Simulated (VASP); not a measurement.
## Ir: relaxation of cell and atoms with PBE

The system is Ir.

```xyz
4
Lattice="2.7481 0.0000 0.0000 -1.3740 2.3799 0.0000 0.0000 0.0000 8.9068" Properties=species:S:1:pos:R:3 pbc="T T T"
Ir    0.0000    0.0000    0.0000
Ir    0.0000    1.5866    2.2267
Ir    0.0000    0.0000    4.4534
Ir    1.3740    0.7933    6.6801
```

This isn't the form of Ir at room conditions, which is fcc.

| Property | Result |
| --- | --- |
| Program | VASP 6.6.1 |
| Task | relaxation of cell and atoms |
| Functional | PBE |
| Potentials or basis | VASP PAW PBE potentials, release 64 (Ir) |
| Cutoff | 600 eV |
| k mesh | 18 × 18 × 5 |
| Occupations | gaussian, width 0.1 eV |
| Spin | no spin polarisation |
| Dipole correction | no |
| Further INCAR settings | ALGO = Fast; EDIFF = 1e-07; IBRION = 2; EDIFFG = -0.01; NSW = 65; ISIF = 3 |

```json
{
 "Relaxed volume": "14.55 Å³/atom",
 "Relaxed cell": "a = 2.741 Å, b = 2.741 Å, c = 8.943 Å, α = 90.00°, β = 90.00°, γ = 120.00°",
 "Space group after relaxing (to 0.1 Å)": "P6_3/mmc (No. 194)",
 "Energy gained by relaxing": "0.6 meV/atom",
 "Ionic steps": "5",
 "Pressure after relaxing": "0.0 GPa"
}
```

Step by step:
```
step  energy change (eV)  largest force (eV/Å)  pressure (GPa)  volume (Å³)
   1              0.0000                0.0000           -0.32        58.25
   2              0.0002                0.0000            1.14        58.00
   3             -0.0023                0.0000            0.36        58.13
   4             -0.0017                0.0000           -1.02        58.36
   5             -0.0024                0.0000            0.01        58.19
```

Final structure:
```
CELL_PARAMETERS angstrom
2.74106 0.00000 0.00000
-1.37053 2.37383 0.00000
0.00000 0.00000 8.94261
ATOMIC_POSITIONS crystal
Ir 0.00000 0.00000 0.00000
Ir 0.33333 0.66667 0.25000
Ir 0.00000 0.00000 0.50000
Ir 0.66667 0.33333 0.75000
```

Levels at points of the mesh, in eV from the Fermi level:
```tsv
k point	band 13	band 14	band 15	band 16	band 17	band 18	band 19	band 20	band 21	band 22
(0.00, 0.00, 0.00)	-3.35	-3.19	-3.19	-1.74	-1.74	-1.02	-1.02	-0.71	-0.35	-0.35
(0.50, 0.00, 0.00)	-1.93	-0.12	0.81	0.81	0.86	0.86	0.95	1.18	1.19	1.22
```

Run time: 21 min on 1 thread of Intel Xeon 8259CL (shared host), peak memory 0.3 GiB.

Caveat: the highest band isn't always empty, so the run may have too few bands; spin-orbit coupling is left out, which moves the levels of the heavy elements.

A second look at the settings:

There is a warning in the output of the VASP run above:

```
Your highest band is occupied at some k-points! Unless you are
performing a calculation for an insulator or semiconductor, without
unoccupied bands, you have included TOO FEW BANDS!! Please increase
the parameter NBANDS in file INCAR to ensure that the highest band
is unoccupied at all k-points. It is always recommended to include
a few unoccupied bands to accelerate the convergence of
molecular-dynamics runs (even for insulators or semiconductors),
since the presence of unoccupied bands improves wavefunction
prediction and helps to suppress 'band-crossings'.
```

With 22 bands the highest one wasn't always empty. A run without an empty band can't tell whether further states should be occupied, and if they should, its results are off.

The run was repeated with this line in the INCAR, and nothing else changed:

```
NBANDS = 31
```

The warning no longer appears.

|  | first run | second run |
| --- | --- | --- |
| relaxed volume per atom (Å³) | 14.55 | 14.55 |
| relaxed length of the first cell vector (Å) | 2.741 | 2.741 |
| relaxed length of the third cell vector (Å) | 8.943 | 8.943 |

Here the values hardly move, which could only be known by checking.

Both runs used VASP 6.6.1, the later one in a build with local bug fixes. The second took 6.5 min on one core of an Intel Xeon 6975P-C, on a shared host.

The run was started with:

```sh
cat potpaw_PBE.64/Ir/POTCAR > POTCAR
mpirun -np 1 vasp_std > vasp.out
```
